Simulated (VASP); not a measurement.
# HoBi: structure and properties in VASP, part 8 of 11

Aim: relax HoBi with LDA + U, compute its properties on that cell and hold them against experiment. A warning ahead: between some runs the electronic state changes, as is said there, so values from before and after such a change belong to different solutions. The start is a cell from a database of measured crystal structures.

VASP 6.6.1, plane waves and PAW; the level of theory is named at each step.

Still holding for the runs below: DFT+U on an f shell has many metastable occupations, and no search among them was made; in a cell of high symmetry a shell can also be held partly filled, which no real ion shows.

Still holding for the runs below: The magnetic order is the lowest of the few collinear ones that converged above; longer or canted patterns were not tried. With U or an open f shell each start may have settled in an orbital state of its own, so the order itself isn't shown. Experiment finds antiferromagnetic order in this phase (a transition is listed at 5.7 K, arxiv:1309.1113), so this ferromagnetic run describes another state. The k-mesh is coarse for a metal.

So far, moment of the cell, from the last line of the log (μB): step 2 (magnetic start: ferromagnetic) 3.69; step 7 (relaxing cell and atoms (LDA + U)) 3.73; step 8 (density, ELF and potential (LDA + U)) 3.72; step 9 (bands along the symmetry lines (LDA + U)) 3.73. The relaxed cell has a = 6.235 Å (conventional setting).

## (10) Total and projected DOS (LDA + U)

Level of this step: LDA, DFT+U (Ho f 5 eV), spin-polarised from a ferromagnetic start; plane waves and PAW (Ho, Bi_d) (VASP).

Here the states are counted by energy and projected on the atoms. The mesh is finer than in the run before.

Input file INCAR:

```
SYSTEM = HoBi
PREC = Accurate
ENCUT = 450
EDIFF = 1E-06
NELM = 150
ISMEAR = -5
SIGMA = 0.2
LREAL = .FALSE.
ALGO = Normal
GGA = CA
NBANDS = 34
ISPIN = 2
MAGMOM = 3.636 0.009
LDAU = .TRUE.
LDAUTYPE = 2
LDAUL = 3 -1
LDAUU = 5 0
LDAUJ = 0 0
LDAUPRINT = 1
LASPH = .TRUE.
LMAXMIX = 6
AMIX = 0.2
BMIX = 1E-04
AMIX_MAG = 0.8
BMIX_MAG = 1E-04
LORBIT = 11
LWAVE = .FALSE.
LCHARG = .FALSE.
KPAR = 4
NEDOS = 2001
```

Input file POSCAR:

```
HoBi
1.0
    0.0000000000      3.1174745132      3.1174745132
    3.1174745132      0.0000000000      3.1174745132
    3.1174745132      3.1174745132      0.0000000000
Ho Bi
1 1
Direct
    0.0000000000      0.0000000000      0.0000000000
    0.5000000000      0.5000000000      0.5000000000
```

Input file KPOINTS:

```
Automatic mesh
0
Gamma
8 8 8
0 0 0
```

PAW data sets: Ho and Bi_d (PBE family, release 64).

The run is started by

```sh
> mpirun -np 4 vasp_std
```

Output:

```text
[... set-up lines as in an earlier step ...]
 entering main loop
       N       E                     dE             d eps       ncg     rms          rms(c)
DAV:   1     0.282207897627E+03    0.28221E+03   -0.12867E+04  5860   0.470E+03
DAV:   2     0.340476612762E+02   -0.24816E+03   -0.23040E+03  5048   0.612E+02
DAV:   3    -0.256498868974E+01   -0.36613E+02   -0.35574E+02  4548   0.127E+02
DAV:   4    -0.666696516557E+01   -0.41020E+01   -0.40211E+01  6982   0.377E+01
DAV:   5    -0.720258695202E+01   -0.53562E+00   -0.52786E+00  6972   0.129E+01    0.295E+01
DAV:   6    -0.835089191999E+01   -0.11483E+01   -0.20946E+00  6094   0.430E+01    0.210E+01
DAV:   7    -0.988274049152E+01   -0.15318E+01   -0.28114E+00  5700   0.298E+01    0.216E+01
DAV:   8    -0.112896650551E+02   -0.14069E+01   -0.41724E-01  5784   0.305E+01    0.128E+01
DAV:   9    -0.113819785852E+02   -0.92314E-01   -0.71458E-01  6226   0.274E+01    0.131E+01
DAV:  10    -0.114036466678E+02   -0.21668E-01   -0.18531E-01  5202   0.204E+00    0.166E+01
DAV:  11    -0.116267041858E+02   -0.22306E+00   -0.46850E-02  5792   0.718E+00    0.188E+01
DAV:  12    -0.117490939650E+02   -0.12239E+00   -0.28400E-02  5908   0.494E+00    0.211E+01
DAV:  13    -0.117704073328E+02   -0.21313E-01   -0.92978E-03  7344   0.105E+00    0.250E+01
DAV:  14    -0.118436413333E+02   -0.73234E-01   -0.85146E-03  6642   0.187E+00    0.301E+01
DAV:  15    -0.119478025909E+02   -0.10416E+00   -0.51026E-02  5754   0.467E+00    0.358E+01
DAV:  16    -0.119400910481E+02    0.77115E-02   -0.13237E-02  6156   0.935E-01    0.358E+01
DAV:  17    -0.119300014071E+02    0.10090E-01   -0.15398E-03  6234   0.747E-01    0.353E+01
DAV:  18    -0.119486088460E+02   -0.18607E-01   -0.14446E-03  6728   0.618E-01    0.362E+01
DAV:  19    -0.119528425466E+02   -0.42337E-02   -0.63120E-04  6860   0.335E-01    0.362E+01
DAV:  20    -0.119521104700E+02    0.73208E-03   -0.81920E-05  6562   0.103E-01    0.360E+01
DAV:  21    -0.119545441665E+02   -0.24337E-02   -0.85611E-05  5798   0.187E-01    0.359E+01
DAV:  22    -0.119530622619E+02    0.14819E-02   -0.29165E-05  6750   0.880E-02    0.350E+01
DAV:  23    -0.119489399192E+02    0.41223E-02   -0.63949E-04  6238   0.417E-01    0.300E+01
DAV:  24    -0.119473419670E+02    0.15980E-02   -0.13331E-03  6086   0.542E-01    0.244E+01
DAV:  25    -0.119429541544E+02    0.43878E-02   -0.11370E-03  6384   0.325E-01    0.192E+01
DAV:  26    -0.119363483963E+02    0.66058E-02   -0.15467E-03  7168   0.553E-01    0.133E+01
DAV:  27    -0.119319640399E+02    0.43844E-02   -0.17198E-03  6884   0.409E-01    0.560E+00
DAV:  28    -0.119295592366E+02    0.24048E-02   -0.10578E-03  6768   0.567E-01    0.285E+00
DAV:  29    -0.119282781232E+02    0.12811E-02   -0.10542E-03  7084   0.557E-01    0.772E-01
DAV:  30    -0.119282269425E+02    0.51181E-04   -0.21369E-04  6840   0.103E-01    0.755E-01
DAV:  31    -0.119280238932E+02    0.20305E-03   -0.16566E-04  5924   0.271E-01    0.790E-01
DAV:  32    -0.119280492118E+02   -0.25319E-04   -0.51649E-05  6626   0.621E-02    0.128E+00
DAV:  33    -0.119279659946E+02    0.83217E-04   -0.43576E-05  6648   0.116E-01    0.458E-01
DAV:  34    -0.119279322636E+02    0.33731E-04   -0.15729E-04  5806   0.246E-01    0.151E-01
DAV:  35    -0.119279464659E+02   -0.14202E-04   -0.46613E-05  6454   0.340E-02    0.108E-01
DAV:  36    -0.119279430745E+02    0.33914E-05   -0.37696E-06  5368   0.254E-02    0.415E-02
DAV:  37    -0.119279357850E+02    0.72895E-05   -0.10127E-05  5210   0.664E-02    0.487E-02
DAV:  38    -0.119279373288E+02   -0.15438E-05   -0.10541E-06  3566   0.107E-02    0.267E-02
DAV:  39    -0.119279378539E+02   -0.52504E-06   -0.30639E-07  2226   0.581E-03
   1 F= -.11927938E+02 E0= -.11927938E+02  d E =0.000000E+00  mag=     3.9730
 -----------------------------------------------------------------------------
|                                                                             |
|           W    W    AA    RRRRR   N    N  II  N    N   GGGG   !!!           |
|           W    W   A  A   R    R  NN   N  II  NN   N  G    G  !!!           |
|           W    W  A    A  R    R  N N  N  II  N N  N  G       !!!           |
|           W WW W  AAAAAA  RRRRR   N  N N  II  N  N N  G  GGG   !            |
|           WW  WW  A    A  R   R   N   NN  II  N   NN  G    G                |
|           W    W  A    A  R    R  N    N  II  N    N   GGGG   !!!           |
|                                                                             |
|     Tetrahedron method does not include variations of the Fermi             |
|     occupations, so forces and stress will be inaccurate. We suggest        |
|     using a different smearing scheme ISMEAR = 1 or 2 for metals in         |
|     relaxations.                                                            |
|                                                                             |
 -----------------------------------------------------------------------------
```

Wall time 35 s (4 MPI ranks of Intel Xeon 6975P-C (Granite Rapids), shared host); peak memory 0.89 GiB.

Parts of OUTCAR (step 10):

```text
   k-points           NKPTS =     29   k-points in BZ     NKDIM =     29   number of bands    NBANDS=     34

   NELECT =      36.0000    total number of electrons

atom =   1  type =  1  l = 3

 onsite density matrix

spin component  1

  0.9936  0.0000  0.0006 -0.0000 -0.0000 -0.0000  0.0000
  0.0000  0.9934  0.0000 -0.0000  0.0000 -0.0000  0.0000
  0.0006  0.0000  0.9933 -0.0000 -0.0000  0.0000 -0.0000
 -0.0000 -0.0000 -0.0000  0.9941  0.0000 -0.0000 -0.0000
 -0.0000  0.0000 -0.0000  0.0000  0.9933 -0.0000 -0.0006
 -0.0000 -0.0000  0.0000 -0.0000 -0.0000  0.9929  0.0000
  0.0000  0.0000 -0.0000 -0.0000 -0.0006  0.0000  0.9936

spin component  2

  0.3961 -0.0000 -0.4600 -0.0000  0.0000  0.0000 -0.0000
 -0.0000  0.0009  0.0000  0.0000 -0.0000  0.0000 -0.0000
 -0.4600  0.0000  0.6336 -0.0000  0.0000  0.0000  0.0000
 -0.0000  0.0000 -0.0000  0.0398 -0.0000  0.0000 -0.0000
  0.0000 -0.0000  0.0000 -0.0000  0.6336 -0.0000  0.4600
  0.0000  0.0000  0.0000  0.0000 -0.0000  0.9899 -0.0000
 -0.0000 -0.0000  0.0000 -0.0000  0.4600 -0.0000  0.3961

 occupancies and eigenvectors

  o =  0.0009  v =  0.0000  0.0000  0.0000  0.0000  0.0000  0.0000  0.0000  0.0000  1.0000  0.0000  0.0000 -0.0000 -0.0000 -0.0000      0.0000  0.0000  0.0000  0.0000  0.0000  0.0000  0.0000  0.0000  0.0000  0.0000  0.0000  0.0000  0.0000  0.0000
  o =  0.0398  v =  0.0000  0.0000  0.0000  0.0000  0.0000  0.0000  0.0000  0.7906 -0.0000  0.6124  0.0004 -0.0001  0.0000  0.0001      0.0000  0.0000  0.0000  0.0000  0.0000  0.0000  0.0000  0.0000  0.0000  0.0000  0.0000  0.0000  0.0000  0.0000
  o =  0.0398  v =  0.0000  0.0000  0.0000  0.0000  0.0000  0.0000  0.0000 -0.0001 -0.0000 -0.0001 -0.0248 -0.6122  0.0000  0.7903      0.0000  0.0000  0.0000  0.0000  0.0000  0.0000  0.0000  0.0000  0.0000  0.0000  0.0000  0.0000  0.0000  0.0000
  o =  0.0398  v =  0.0000  0.0000  0.0000  0.0000  0.0000  0.0000  0.0000 -0.0003 -0.0000 -0.0002  0.9997 -0.0152 -0.0000  0.0196      0.0000  0.0000  0.0000  0.0000  0.0000  0.0000  0.0000  0.0000  0.0000  0.0000  0.0000  0.0000  0.0000  0.0000
  o =  0.9899  v =  0.0000  0.0000  0.0000  0.0000  0.0000  0.0000  0.0000 -0.0000  0.0000 -0.0000  0.0000 -0.0006  1.0000 -0.0004      0.0000  0.0000  0.0000  0.0000  0.0000  0.0000  0.0000  0.0000  0.0000  0.0000  0.0000  0.0000  0.0000  0.0000
  o =  0.9899  v =  0.0000  0.0000  0.0000  0.0000  0.0000  0.0000  0.0000  0.6124  0.0000 -0.7906  0.0000  0.0000  0.0000  0.0000      0.0000  0.0000  0.0000  0.0000  0.0000  0.0000  0.0000  0.0000  0.0000  0.0000  0.0000  0.0000  0.0000  0.0000
  o =  0.9899  v =  0.0000  0.0000  0.0000  0.0000  0.0000  0.0000  0.0000 -0.0000 -0.0000 -0.0000  0.0000 -0.7906 -0.0007 -0.6124      0.0000  0.0000  0.0000  0.0000  0.0000  0.0000  0.0000  0.0000  0.0000  0.0000  0.0000  0.0000  0.0000  0.0000
  o =  0.9929  v =  0.0000 -0.0000 -0.0000 -0.0000  0.0002 -1.0000  0.0002  0.0000  0.0000  0.0000  0.0000  0.0000  0.0000  0.0000      0.0000  0.0000  0.0000  0.0000  0.0000  0.0000  0.0000  0.0000  0.0000  0.0000  0.0000  0.0000  0.0000  0.0000
  o =  0.9929  v = -0.6124  0.0000  0.7906 -0.0000 -0.0000 -0.0000  0.0000  0.0000  0.0000  0.0000  0.0000  0.0000  0.0000  0.0000      0.0000  0.0000  0.0000  0.0000  0.0000  0.0000  0.0000  0.0000  0.0000  0.0000  0.0000  0.0000  0.0000  0.0000
  o =  0.9929  v =  0.0000  0.0000 -0.0000  0.0000 -0.7906 -0.0003 -0.6124  0.0000  0.0000  0.0000  0.0000  0.0000  0.0000  0.0000      0.0000  0.0000  0.0000  0.0000  0.0000  0.0000  0.0000  0.0000  0.0000  0.0000  0.0000  0.0000  0.0000  0.0000
  o =  0.9934  v =  0.0000  1.0000 -0.0000 -0.0000 -0.0000 -0.0000  0.0000  0.0000  0.0000  0.0000  0.0000  0.0000  0.0000  0.0000      0.0000  0.0000  0.0000  0.0000  0.0000  0.0000  0.0000  0.0000  0.0000  0.0000  0.0000  0.0000  0.0000  0.0000
  o =  0.9941  v =  0.0000 -0.0000 -0.0000 -0.9994 -0.0205  0.0000  0.0264  0.0000  0.0000  0.0000  0.0000  0.0000  0.0000  0.0000      0.0000  0.0000  0.0000  0.0000  0.0000  0.0000  0.0000  0.0000  0.0000  0.0000  0.0000  0.0000  0.0000  0.0000
  o =  0.9941  v = -0.7906 -0.0000 -0.6124  0.0000  0.0000  0.0000 -0.0000  0.0000  0.0000  0.0000  0.0000  0.0000  0.0000  0.0000      0.0000  0.0000  0.0000  0.0000  0.0000  0.0000  0.0000  0.0000  0.0000  0.0000  0.0000  0.0000  0.0000  0.0000
  o =  0.9941  v =  0.0000 -0.0000 -0.0000  0.0335 -0.6120 -0.0000  0.7901  0.0000  0.0000  0.0000  0.0000  0.0000  0.0000  0.0000      0.0000  0.0000  0.0000  0.0000  0.0000  0.0000  0.0000  0.0000  0.0000  0.0000  0.0000  0.0000  0.0000  0.0000

 E-fermi :   4.9139

 spin component 1
 k-point     1 :       0.0000    0.0000    0.0000
  band No.  band energies     occupation
    ...
     13      -3.0488      1.00000
     14      -2.8901      1.00000
     15      -2.2089      1.00000
     16      -2.2089      1.00000
     17      -2.2089      1.00000
     18       5.9280      0.38120
     19       5.9280     -0.03344
     20       5.9280     -0.03344
     21       6.0517      0.00000
     22       6.0517      0.00000
    ...

 k-point     2 :       0.1250    0.0000    0.0000
  band No.  band energies     occupation
    ...
     16      -2.2109      1.00000
     17      -2.2086      1.00000
     18       4.1565      0.99341
     19       4.9118      0.65204
     20       4.9118      0.64423
     21       6.3195      0.00000
     22       6.3195      0.00000
     23       6.3552      0.00000
     24       7.9831      0.00000
     25       7.9831      0.00000
    ...

  Total       -0.7303660     -0.7303660     -0.7303660      0.0000000      0.0000000     -0.0000000
  in kB      -19.3113389    -19.3113389    -19.3113389      0.0000000      0.0000000     -0.0000000
  external PRESSURE =     -19.3113389 kB  Pullay stress =       0.0000000 kB

 POSITION                                       TOTAL-FORCE (eV/Angst)
 -----------------------------------------------------------------------------------
      0.00000      0.00000      0.00000         0.000000      0.000000      0.000000
      3.11747      3.11747      3.11747        -0.000000     -0.000000     -0.000000
 -----------------------------------------------------------------------------------
    total drift:                                0.000000     -0.000000     -0.000000

  FREE ENERGIE OF THE ION-ELECTRON SYSTEM (eV)
  ---------------------------------------------------
  free  energy   TOTEN  =       -11.9279378539 eV

  energy  without entropy=      -11.9279378539  energy(sigma->0) =      -11.92793785

 magnetization (x)
# of ion       s       p       d       f       tot
--------------------------------------------------
    1        0.003  -0.026   0.043   3.863   3.883
    2       -0.002  -0.006   0.002   0.000  -0.006
--------------------------------------------------
tot          0.001  -0.032   0.045   3.863   3.877

[... 6 parts as in an earlier step ...]

[... 15 further parts left out ...]
```

With tetrahedra the forces and stress of a metal are not exact derivatives of the energy.

Numbers from this step:

```
SCF cycles                                           : 39
irreducible k-points                                 : 29
free energy (TOTEN)                                  : -11.93 eV
Fermi energy                                         : 4.914 eV
pressure                                             : -1.931 GPa
moment of the cell, from the last line of the log    : 3.973 μB
DOS at the Fermi level, one point of the energy grid : 0.3901 states/eV/cell
```

Spin moment in the PAW sphere by atom:

```tsv
atom	spin moment in the PAW sphere (μB)
Ho1	3.88
Bi2	-0.01
```

The density of states has structure finer than the step of the table below, so its rows give means over 0.5 eV, whole bins alone (the curve runs from -12.0 to 1.87 eV). Peaks (eV: height): total down -4.88: 35.3, 0.13: 27.5, 0.64: 9.15; total up -7.93: 41.3, -7.79: 13.8, -7.13: 41.3; Ho f up -7.93: 40.8, -7.79: 13.7, -7.13: 41.0; Ho f down -4.88: 34.8, 0.13: 26.4, 0.64: 8.72; Bi p up -3.14: 0.279, -1.61: 0.927.

States under -12.0 eV and over 1.9 eV are left out. Table of density of states by energy, zero at the Fermi level; means over each step; 7 of 8 lines; values in states/eV/cell:

```tsv
energy (eV)	total down	total up	Ho f up	Ho f down	Bi p up	Bi p down	Bi s up
-11.5	0.00637	0.0118	0	0	2.2e-6	0	0.00727
-11.0	0.205	0.236	7.2e-4	0	3.8e-4	3.4e-4	0.151
-10.5	1.16	1.45	0.0108	0.00105	7.7e-4	8.2e-4	1.01
-10.0	0.630	0.300	0.00279	8.0e-4	4.0e-5	1.2e-4	0.206
-9.5	0	0	0	0	0	0	0
-9.0	0	0	0	0	0	0	0
-8.5	0	0	0	0	0	0	0
-8.0	0	7.49	7.41	0	0.00351	0	0.0108
-7.5	0	0.496	0.492	0	0	0	3.6e-6
-7.0	0	5.99	5.94	0	0.00104	0	1.5e-5
-6.5	0	0	0	0	0	0	0
-6.0	0	0	0	0	0	0	0
-5.5	0	0	0	0	0	0	0
-5.0	6.00	0	0	5.91	0	0.00455	0
-4.5	0.00327	0.0164	0	0	0.00389	8.0e-4	1.1e-4
-4.0	0.215	0.287	6.0e-4	0.00173	0.0702	0.0531	0.00285
-3.5	0.657	0.730	0.00196	0.00620	0.187	0.169	0.0104
-3.0	0.816	0.723	0.00174	0.00652	0.196	0.222	0.0106
-2.5	0.262	0.359	9.2e-4	0.00381	0.100	0.0732	0.00504
-2.0	0.926	0.996	0.00209	0.0103	0.292	0.273	0.00325
-1.5	1.88	1.80	0.00591	0.0466	0.576	0.612	0.00277
-1.0	0.967	0.740	0.00412	0.102	0.244	0.306	0.00156
-0.5	0.268	0.256	0.00173	0.0896	0.0843	0.0682	4.4e-4
0.0	5.28	0.125	7.3e-4	4.97	0.0290	0.0242	2.3e-4
0.5	2.73	0.188	7.2e-4	2.48	0.0177	0.0397	4.8e-4
1.0	0.321	0.415	0.00141	0.0947	0.0248	0.0183	0.00174
1.5	0.557	0.699	0.00233	0.0417	0.0300	0.0287	0.00552
```

This run seems to have found another electronic state than the one before it at this level: the energy moves by -209 meV an atom and the largest moment from 3.64 to 3.88 μB. Its forces, stress and levels belong to that state. Of the states within 0.3 eV of the Fermi level, the largest shares in the PAW spheres are Ho f 91 %. The rest lies in smaller channels or between the spheres.

(Continued in part 9 of 11.)

[Lines on the potential files, build, host, timing and source positions are cut from VASP's logs without a mark.]

[Logs are printed without paths, hosts, clocks, repeated set-up lines and the standing remarks that a program may print on its own settings, such as how far it seeks lower states.]

[Hosts, paths, dates, database ids (printed as entryN), source tags and the programs' standing remarks are cut or masked in the printed files.]

[In band tables of VASP the shares of atoms and orbitals are scaled to a sum of 1 inside the atoms' spheres.]
